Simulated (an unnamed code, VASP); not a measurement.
## Two plane-wave programs on MgO

```
CELL_PARAMETERS angstrom
0.00000 2.28201 2.28201
2.28201 0.00000 2.28201
2.28201 2.28201 0.00000
ATOMIC_POSITIONS crystal
Mg 0.00000 0.00000 0.00000
O 0.25000 0.25000 0.25000
```

Alike in both runs: task single point; functional LDA; k mesh 10 × 10 × 10; no spin polarisation.

|  | VASP | unnamed code |
| --- | --- | --- |
| version | VASP 6.6.1 | unnamed code |
| potentials or method | VASP PAW LDA potentials, release 64 (Mg_sv, O) | plane waves, PAW |
| plane-wave cutoff (eV) | 600 | 420 |
| occupations | gaussian, width 0.01 eV | fixed |
| valence electrons in the cell | 16 | 16 |

```tsv
	VASP	unnamed code	unnamed code less VASP
gap on the k mesh at the Fermi level (eV)	3.56	3.55	-0.015
```

LDA's correlation is that of Perdew and Zunger in VASP and of Perdew and Wang (1992) in the unnamed code.

Noted on VASP's run: the cutoff is short for stress, so the pressure is rough.

Follow-up:

A setting needs another look in the VASP run above. ENCUT = 600 eV leaves little margin over the default cutoff (ENMAX) of the Mg_sv potential. An incomplete basis shows most in the stress, where it acts as a false pressure (Pulay stress), and so also in a relaxed cell. The usual choice for stresses is about 1.3 times the largest ENMAX.

So the calculation was run again with this line in the INCAR, and nothing else changed:

```
ENCUT = 650
```

|  | first run | second run |
| --- | --- | --- |
| pressure (GPa) | -3.46 | -3.77 |
| gap on the k mesh (eV) | 3.56 | 3.56 |

With the change the pressure falls by 0.31 GPa. As far as this setting goes, the second run's values are the better ones. The other settings and the input cell are as before, and weren't tested.

Both runs used VASP 6.6.1, the later one in a build with local bug fixes that don't change this comparison.

The VASP run was launched with:

```sh
cat potpaw_LDA.64/Mg_sv/POTCAR potpaw_LDA.64/O/POTCAR > POTCAR
mpirun -np 1 vasp_std > vasp.out
```
